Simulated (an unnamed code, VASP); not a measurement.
## HfS2 in two plane-wave programs

Wanted: the spread between two codes on one cell, functional and k mesh.

Main program and level: unnamed code; plane waves, with VASP 6.6.1 beside it; G0W0 gap at PBE.

**1. Set-up**

It takes space group P-3m1 (No. 164, trigonal). Conventional cell: a = 3.676 Å, b = 3.676 Å, c = 6.056 Å, α = 90.00°, β = 90.00°, γ = 120.00°. Nearest to Hf lie 6 S at 2.57 Å. Nearest to S lie 3 Hf at 2.57 Å. Farther neighbours and most contacts between anions are not listed.

**2. VASP: G0W0 gap, PBE**

Quasiparticle shifts depend on high empty states and on the cores, so they are the hardest test of two PAW sets.

Lines of VASP's logs that name or quote its potential files are left out.

The run reads the wave functions of an earlier VASP run, which isn't shown here.

Input file INCAR:

```
SYSTEM = HfS2
PREC = Accurate
ENCUT = 330
ISMEAR = 0
SIGMA = 0.01
LREAL = .FALSE.
GGA = PE
NBANDS = 296
LASPH = .TRUE.
ALGO = EVGW0
NELMGW = 1
ENCUTGW = 150
NOMEGA = 48
PRECFOCK = Fast
NBANDSGW = 24
LWAVE = .FALSE.
LCHARG = .FALSE.
```

Input file POSCAR:

```
HfS2
1.0
    3.6760608218      0.0000000000      0.0000000000
   -1.8380304109      3.1835620575      0.0000000000
    0.0000000000      0.0000000000      6.0555624700
Hf S
1 2
Direct
    0.0000000000      0.0000000000      0.0000000000
    0.3333333333      0.6666666667      0.2388795108
    0.6666666667      0.3333333333      0.7611204892
```

Input file KPOINTS:

```
Automatic mesh
0
Gamma
6 6 4
0 0 0
```

Potentials, in the order of the species: Hf_sv_GW and S_GW (PBE family, release 64).

Launch:

```bash
> mpirun -np 8 vasp_std
```

Numbers of over 12 decimals in the logs are rounded to 6 here.

Output:

```text
[banner, memory and clock lines left out]
running    8 mpi-ranks, on    1 nodes
 distrk:  each k-point on    8 cores,    1 groups
 distr:  one band on    1 cores,    8 groups

 POSCAR found type information on POSCAR HfS
 POSCAR found :  2 types and       3 ions
|                                                                             |
|           W    W    AA    RRRRR   N    N  II  N    N   GGGG   !!!           |
|           W    W   A  A   R    R  NN   N  II  NN   N  G    G  !!!           |
|           W    W  A    A  R    R  N N  N  II  N N  N  G       !!!           |
|           W WW W  AAAAAA  RRRRR   N  N N  II  N  N N  G  GGG   !            |
|           WW  WW  A    A  R   R   N   NN  II  N   NN  G    G                |
|           W    W  A    A  R    R  N    N  II  N    N   GGGG   !!!           |
|                                                                             |
|     For optimal performance we recommend to set                             |
|       NCORE = 2 up to number-of-cores-per-socket                            |
|     NCORE specifies how many cores store one orbital (NPAR=cpu/NCORE).      |
|     This setting can greatly improve the performance of VASP for DFT.       |
|     The default, NCORE=1 might be grossly inefficient on modern             |
|     multi-core architectures or massively parallel machines. Do your [...]  |
|     Unfortunately you need to use the default for GW and RPA                |
|     calculations (for HF NCORE is supported but not extensively tested      |
|     yet).                                                                   |
|                                                                             |

|                                                                             |
|           W    W    AA    RRRRR   N    N  II  N    N   GGGG   !!!           |
|           W    W   A  A   R    R  NN   N  II  NN   N  G    G  !!!           |
|           W    W  A    A  R    R  N N  N  II  N N  N  G       !!!           |
|           W WW W  AAAAAA  RRRRR   N  N N  II  N  N N  G  GGG   !            |
|           WW  WW  A    A  R   R   N   NN  II  N   NN  G    G                |
|           W    W  A    A  R    R  N    N  II  N    N   GGGG   !!!           |
|                                                                             |
|     The default for ENCUTGWSOFT is different in this version of VASP.       |
|     please manually set ENCUTGWSOFT =150 in the INCAR file.                 |
|                                                                             |

 LDA part: xc-table for (Slater+PW92), standard interpolation
 found WAVECAR, reading the header
 POSCAR, INCAR and KPOINTS ok, starting setup
 FFT: planning ... GRIDC
 FFT: planning ... GRID_SOFT
 FFT: planning ... GRID
 reading WAVECAR
 the WAVECAR file was read successfully
 initial charge from wavefunction

 The Fermi energy was updated, please check that it is located mid-gap
 values below the HOMO (VB) or above the LUMO (CB) will cause erroneous energies
 E-fermi :   4.5566

 calculate exact exchange contribution
 the WAVEDER file was read successfully
|                                                                             |
|           W    W    AA    RRRRR   N    N  II  N    N   GGGG   !!!           |
|           W    W   A  A   R    R  NN   N  II  NN   N  G    G  !!!           |
|           W    W  A    A  R    R  N N  N  II  N N  N  G       !!!           |
|           W WW W  AAAAAA  RRRRR   N  N N  II  N  N N  G  GGG   !            |
|           WW  WW  A    A  R   R   N   NN  II  N   NN  G    G                |
|           W    W  A    A  R    R  N    N  II  N    N   GGGG   !!!           |
|                                                                             |
|     Automatic setting of frequency mesh for GW failed. Frequency mesh       |
|     properly not suitable for determining QP energies. Consider             |
|     increasing number of kpoints.                                           |
|                                                                             |

energies w=
    0.000    0.000    0.933    0.000    1.862    0.000    2.783    0.000
    3.694    0.000    4.591    0.000    5.474    0.000    6.341    0.000
    7.191    0.000    8.025    0.000    8.845    0.000    9.651    0.000
   10.446    0.000   11.232    0.000   12.010    0.000   12.785    0.000
   13.559    0.000   14.335    0.000   15.116    0.000   15.907    0.000
   16.711    0.000   17.533    0.000   18.379    0.000   19.252    0.000
   20.161    0.000   21.111    0.000   22.112    0.000   23.173    0.000
   24.307    0.000   25.527    0.000   26.849    0.000   28.297    0.000
   29.893    0.000   31.675    0.000   33.684    0.000   35.974    0.000
   38.621    0.000   41.725    0.000   45.427    0.000   49.927    0.000
   55.527    0.000   62.691    0.000   72.183    0.000   85.345    0.000
  104.784    0.000  136.309    0.000  196.024    0.000  351.350    0.000
 responsefunction array rank=     320
 LDA part: xc-table for (Slater+PW92), standard interpolation

 allocating   6 responsefunctions rank=   320
 shmem allocating  48 responsefunctions rank=   320
 response function shared by NCSHMEM nodes    1
 Doing            6  frequencies on each core in blocks of           48
NQ=   1    0.0000    0.0000    0.0000,
|.........|.........|.........|.........|.........|.........|.........|.........
 performed       1322000 updates of chi_q(r,r)
 total number of BLAS operations       1036.51 Gflops
NQ=   2    0.1667    0.0000    0.0000,
|.........|.........|.........|.........|.........|.........|.........|.........
 performed       3923000 updates of chi_q(r,r)
 total number of BLAS operations       2823.00 Gflops
NQ=   3    0.3333    0.0000    0.0000,
|.........|.........|.........|.........|.........|.........|.........|.........
 performed       6524000 updates of chi_q(r,r)
 total number of BLAS operations       4621.71 Gflops
NQ=   4    0.5000    0.0000    0.0000,
|.........|.........|.........|.........|.........|.........|.........|.........
 performed       8372000 updates of chi_q(r,r)
 total number of BLAS operations       5865.18 Gflops
NQ=   5    0.1667    0.1667    0.0000,
|.........|.........|.........|.........|.........|.........|.........|.........
 performed      10973000 updates of chi_q(r,r)
 total number of BLAS operations       7713.16 Gflops
NQ=   6    0.3333    0.1667    0.0000,
|.........|.........|.........|.........|.........|.........|.........|.........
 performed      14000000 updates of chi_q(r,r)
 total number of BLAS operations       9792.40 Gflops
NQ=   7    0.3333    0.3333    0.0000,
|.........|.........|.........|.........|.........|.........|.........|.........
 performed      15606000 updates of chi_q(r,r)
 total number of BLAS operations      10858.50 Gflops
NQ=   8    0.0000    0.0000    0.2500,
|.........|.........|.........|.........|.........|.........|.........|.........
 performed      17212000 updates of chi_q(r,r)
 total number of BLAS operations      12015.29 Gflops
NQ=   9    0.1667    0.0000    0.2500,
|.........|.........|.........|.........|.........|.........|.........|.........
 performed      19813000 updates of chi_q(r,r)
 total number of BLAS operations      13888.16 Gflops
NQ=  10    0.0000    0.1667    0.2500,
|.........|.........|.........|.........|.........|.........|.........|.........
 performed      22385000 updates of chi_q(r,r)
 total number of BLAS operations      15740.58 Gflops
NQ=  11    0.3333    0.0000    0.2500,
|.........|.........|.........|.........|.........|.........|.........|.........
 performed      24986000 updates of chi_q(r,r)
 total number of BLAS operations      17490.68 Gflops
NQ=  12    0.0000    0.3333    0.2500,
|.........|.........|.........|.........|.........|.........|.........|.........
 performed      27558000 updates of chi_q(r,r)
 total number of BLAS operations      19221.66 Gflops
NQ=  13    0.5000    0.0000    0.2500,
|.........|.........|.........|.........|.........|.........|.........|.........
 performed      30159000 updates of chi_q(r,r)
 total number of BLAS operations      21069.64 Gflops
NQ=  14    0.1667    0.1667    0.2500,
|.........|.........|.........|.........|.........|.........|.........|.........
 performed      33186000 updates of chi_q(r,r)
 total number of BLAS operations      23177.36 Gflops
NQ=  15    0.3333    0.1667    0.2500,
|.........|.........|.........|.........|.........|.........|.........|.........
 performed      36213000 updates of chi_q(r,r)
 total number of BLAS operations      25285.07 Gflops
NQ=  16   -0.1667    0.5000    0.2500,
|.........|.........|.........|.........|.........|.........|.........|.........
 performed      39240000 updates of chi_q(r,r)
 total number of BLAS operations      27392.79 Gflops
NQ=  17    0.3333    0.3333    0.2500,
|.........|.........|.........|.........|.........|.........|.........|.........
 performed      41017000 updates of chi_q(r,r)
 total number of BLAS operations      28572.02 Gflops
NQ=  18    0.0000    0.0000    0.5000,
|.........|.........|.........|.........|.........|.........|.........|.........
 performed      42339000 updates of chi_q(r,r)
 total number of BLAS operations      29524.22 Gflops
NQ=  19    0.1667    0.0000    0.5000,
|.........|.........|.........|.........|.........|.........|.........|.........
 performed      44940000 updates of chi_q(r,r)
 total number of BLAS operations      31422.15 Gflops
NQ=  20    0.3333    0.0000    0.5000,
|.........|.........|.........|.........|.........|.........|.........|.........
 performed      47541000 updates of chi_q(r,r)
 total number of BLAS operations      33124.30 Gflops
NQ=  21    0.5000    0.0000    0.5000,
|.........|.........|.........|.........|.........|.........|.........|.........
 performed      49389000 updates of chi_q(r,r)
 total number of BLAS operations      34350.67 Gflops
NQ=  22    0.1667    0.1667    0.5000,
|.........|.........|.........|.........|.........|.........|.........|.........
 performed      51990000 updates of chi_q(r,r)
 total number of BLAS operations      36223.55 Gflops
NQ=  23    0.3333    0.1667    0.5000,
|.........|.........|.........|.........|.........|.........|.........|.........
 performed      55017000 updates of chi_q(r,r)
 total number of BLAS operations      38317.00 Gflops
NQ=  24    0.3333    0.3333    0.5000,
|.........|.........|.........|.........|.........|.........|.........|.........
 performed      56623000 updates of chi_q(r,r)
 total number of BLAS operations      39520.53 Gflops
 resolving degeneracies of screened two electron integrals

 calculate QP shifts <psi_nk| G(iteration)W_0 |psi_nk>: iteration 1
 entering main loop
```

OUTCAR, selected parts (step 2):

```text
ion  position               nearest neighbor table
   1  0.000  0.000  0.000-   2 2.57   3 2.57   2 2.57   3 2.57   3 2.57   2 2.57
   2  0.333  0.667  0.239-   1 2.57   1 2.57   1 2.57
   3  0.667  0.333  0.761-   1 2.57   1 2.57   1 2.57

  LATTYP: Found a hexagonal cell.
 ALAT       =     3.6760608218
 C/A-ratio  =     1.6472965937

 Subroutine GETGRP returns: Found 12 space group operations
 (whereof 12 operations were pure point group operations)

The static configuration has the point symmetry D_3d.

 Found     24 irreducible k-points:

   k-points           NKPTS =     24   k-points in BZ     NKDIM =    144   number of bands    NBANDS=    296

   dimension x,y,z NGX =    24 NGY =   24 NGZ =   36
   dimension x,y,z NGXF=    48 NGYF=   48 NGZF=   72

   ENCUT  =  330.0 eV  24.25 Ry    4.92 a.u.   5.44  5.44  8.97*2*pi/ulx,y,z

   NELECT =      24.0000    total number of electrons

  energy-cutoff  :      330.00
  volume of cell :       70.87
      direct lattice vectors                 reciprocal lattice vectors
     3.676060822  0.000000000  0.000000000     0.272030320  0.157056778  0.000000000
    -1.838030411  3.183562058  0.000000000     0.000000000  0.314113556  0.000000000
     0.000000000  0.000000000  6.055562470     0.000000000  0.000000000  0.165137426

 k-points in reciprocal lattice and weights: Automatic mesh
   0.00000000  0.00000000  0.00000000       0.007
   0.16666667  0.00000000  0.00000000       0.042
   0.33333333  0.00000000  0.00000000       0.042
   0.50000000  0.00000000  0.00000000       0.021
   0.16666667  0.16666667  0.00000000       0.042
   0.33333333  0.16666667  0.00000000       0.083
   0.33333333  0.33333333  0.00000000       0.014
   0.00000000  0.00000000  0.25000000       0.014
   0.16666667  0.00000000  0.25000000       0.042
[...]
0.33333333  0.16666667  0.50000000       0.083
   0.33333333  0.33333333  0.50000000       0.014

 E-fermi :   4.5566

 QP shifts <psi_nk| G(iteration)W_0 |psi_nk>: iteration 1
 for sc-GW calculations column KS-energies equals QP-energies in previous step
 and V_xc(KS)=  KS-energies - (<T + V_ion + V_H > + <T+V_H+V_ion>^1  + <V_x>^1)
 k-point   1 :       0.0000    0.0000    0.0000
  band No.  KS-energies  QP-energies   sigma(KS)   V_xc(KS)     V^pw_x(r,r')   Z            occupation Imag(sigma)
    ...
      9       1.3043       0.5198     -14.2714     -13.2247     -16.4611       0.7494       2.0000       0.4086
     10       3.9126       3.1747     -14.5883     -13.6205     -15.9170       0.7624       2.0000       0.2386
     11       3.9126       3.1747     -14.5883     -13.6205     -15.9170       0.7624       2.0000       0.2386
     12       3.9556       3.2014     -14.3233     -13.3275     -15.7447       0.7573       2.0000       0.2598
     13       5.9703       6.5950     -12.0454     -12.8549      -7.6684       0.7717       0.0000      -0.3365
     14       5.9703       6.5950     -12.0454     -12.8549      -7.6684       0.7717       0.0000      -0.3365
     15       6.6079       7.1767     -11.6986     -12.4407      -7.1726       0.7664       0.0000      -0.3845
     16       9.2992       9.4764      -9.3385      -9.5600      -5.0430       0.8002       0.0000      -0.3262
    ...

 k-point   2 :       0.1667    0.0000    0.0000
  band No.  KS-energies  QP-energies   sigma(KS)   V_xc(KS)     V^pw_x(r,r')   Z            occupation Imag(sigma)
    ...
      9       1.4516       0.6621     -14.3358     -13.2823     -16.5108       0.7494       2.0000       0.3995
     10       2.4043       1.5924     -13.7902     -12.7185     -15.4507       0.7576       2.0000       0.3151
     11       3.3377       2.6118     -14.2364     -13.2823     -15.5787       0.7609       2.0000       0.2524
     12       3.9271       3.1863     -14.3735     -13.3934     -15.8415       0.7559       2.0000       0.2623
     13       5.8763       6.4192     -11.7872     -12.4895      -7.5947       0.7730       0.0000      -0.3196
     14       6.6851       7.3036     -12.3726     -13.1792      -7.8422       0.7668       0.0000      -0.3777
     15       7.0511       7.6461     -11.9558     -12.7332      -7.3774       0.7653       0.0000      -0.4028
     16       8.9595       9.5878     -11.8526     -12.6576      -7.5795       0.7806       0.0000      -0.3488
    ...

 k-point   3 :       0.3333    0.0000    0.0000
  band No.  KS-energies  QP-energies   sigma(KS)   V_xc(KS)     V^pw_x(r,r')   Z            occupation Imag(sigma)
    ...
      9       1.0845       0.1485     -13.0495     -11.8080     -15.4059       0.7540       2.0000       0.4748
     10       1.6256       0.8370     -14.3812     -13.3287     -16.5482       0.7493       2.0000       0.3927
     11       2.8051       1.9962     -14.1397     -13.0728     -15.8193       0.7582       2.0000       0.2956
     12       3.0490       2.2674     -13.8459     -12.8085     -15.5398       0.7535       2.0000       0.3083
     13       5.4521       5.9112     -11.5587     -12.1509      -7.6627       0.7752       0.0000      -0.2843
     14       7.5194       8.2310     -12.5883     -13.5224      -7.5451       0.7618       0.0000      -0.4575
     15       7.7813       8.4515     -12.3910     -13.2698      -7.3848       0.7627       0.0000      -0.4723
     16       9.7876      10.4583     -12.2115     -13.0714      -7.6588       0.7799       0.0000      -0.4050
    ...

 k-point   4 :       0.5000    0.0000    0.0000
  band No.  KS-energies  QP-energies   sigma(KS)   V_xc(KS)     V^pw_x(r,r')   Z            occupation Imag(sigma)
    ...
      9       1.6067       0.8220     -14.3289     -13.2801     -16.5041       0.7482       2.0000       0.3962
     10       1.6558       0.8576     -13.4671     -12.4040     -15.5299       0.7508       2.0000       0.4105
     11       2.2386       1.3349     -13.4607     -12.2573     -15.5573       0.7510       2.0000       0.3818
     12       2.7333       1.8807     -14.1886     -13.0617     -16.0183       0.7566       2.0000       0.3089
     13       5.2807       5.7086     -11.5460     -12.0982      -7.7856       0.7749       0.0000      -0.2688
     14       7.9037       8.6852     -12.9413     -13.9735      -7.6075       0.7571       0.0000      -0.4994
     15       7.9104       8.5783     -12.5275     -13.4042      -7.3162       0.7618       0.0000      -0.4777
     16      10.2001      10.7100     -11.1216     -11.7744      -6.3277       0.7809       0.0000      -0.4846
    ...

[... 4 further parts left out ...]
```

**Rerun on a finer frequency grid**

Before these numbers are used, one warning in the log of VASP's run of step 2 needs an answer:

```text
 -----------------------------------------------------------------------------
|                                                                             |
|           W    W    AA    RRRRR   N    N  II  N    N   GGGG   !!!           |
|           W    W   A  A   R    R  NN   N  II  NN   N  G    G  !!!           |
|           W    W  A    A  R    R  N N  N  II  N N  N  G       !!!           |
|           W WW W  AAAAAA  RRRRR   N  N N  II  N  N N  G  GGG   !            |
|           WW  WW  A    A  R   R   N   NN  II  N   NN  G    G                |
|           W    W  A    A  R    R  N    N  II  N    N   GGGG   !!!           |
|                                                                             |
|     Automatic setting of frequency mesh for GW failed. Frequency mesh       |
|     properly not suitable for determining QP energies. Consider             |
|     increasing number of kpoints.                                           |
|                                                                             |
 -----------------------------------------------------------------------------
```

The input set NOMEGA = 48 and nothing else about the grid, which reaches 351 eV with a spacing of 0.79 eV near 10 eV. Its first step, 0.93 eV, is too large beside a starting gap of 1.20 eV. The warning suggests more k points, but the grid itself can be refined on the same mesh. Unless CSHIFT is set, fewer frequencies also mean a wider broadening of the response, and a wide broadening shifts the quasiparticle levels.

The rerun takes more frequencies, sets the end of the grid's dense part (OMEGAMAX), and fixes CSHIFT so that grid and broadening can be tested one at a time. After a fresh ground state and empty bands, the GW step runs with these changes:

```diff
-NOMEGA = 48
+NOMEGA = 384
+MAXMEM = 1400
+OMEGAMAX = 30
+CSHIFT = 0.2
```

MAXMEM only caps each rank's memory. The series that tests it:

| run | NOMEGA | OMEGAMAX (eV) | CSHIFT (eV) | spacing near 10 eV (eV) | grid warning | gap (eV) |
| --- | --- | --- | --- | --- | --- | --- |
| first run | 48 | default | default | 0.79 | yes | 2.410 |
| the same again | 48 | default | default | 0.79 | yes | 2.410 |
| test | 192 | 30 | 0.4 | 0.31 | no | 2.205 |
| test | 192 | 30 | 0.2 | 0.31 | no | 2.184 |
| rerun | 384 | 30 | 0.2 | 0.15 | no | 2.182 |

Doubling the grid from 192 to 384 points moves the gap by 3 meV, and the warning is gone. Halving the broadening from 0.4 to 0.2 eV moves it by 21 meV. So the frequency integration is now good to about 0.02 eV. Differences are taken before rounding. The first run was on 8 MPI ranks of AMD EPYC 7R43 (Zen 3), shared host. The new runs used another build of VASP 6.6.1, on 8 MPI ranks of AMD EPYC (Zen 4) in a virtual machine, shared host.

The quasiparticle gap on this mesh is 2.18 eV, not 2.41 eV: the first grid put it 0.23 eV (10 %) too high. The smallest direct gap goes from 3.21 to 2.96 eV. Anything else that rests on VASP's first quasiparticle levels still carries the first grid's error. The reruns keep the bands, response cutoff and k mesh of the first, so they say nothing about convergence in those.

(Continued in part 2 of 2.)

[Lines on the potential files, build, host, timing and source positions are cut from VASP's logs without a mark.]

[Logs are printed without paths, hosts, clocks, repeated set-up lines and the standing remarks that a program may print on its own settings, such as how far it seeks lower states.]

[Hosts, paths, dates, database ids (printed as entryN), source tags and the programs' standing remarks are cut or masked in the printed files.]
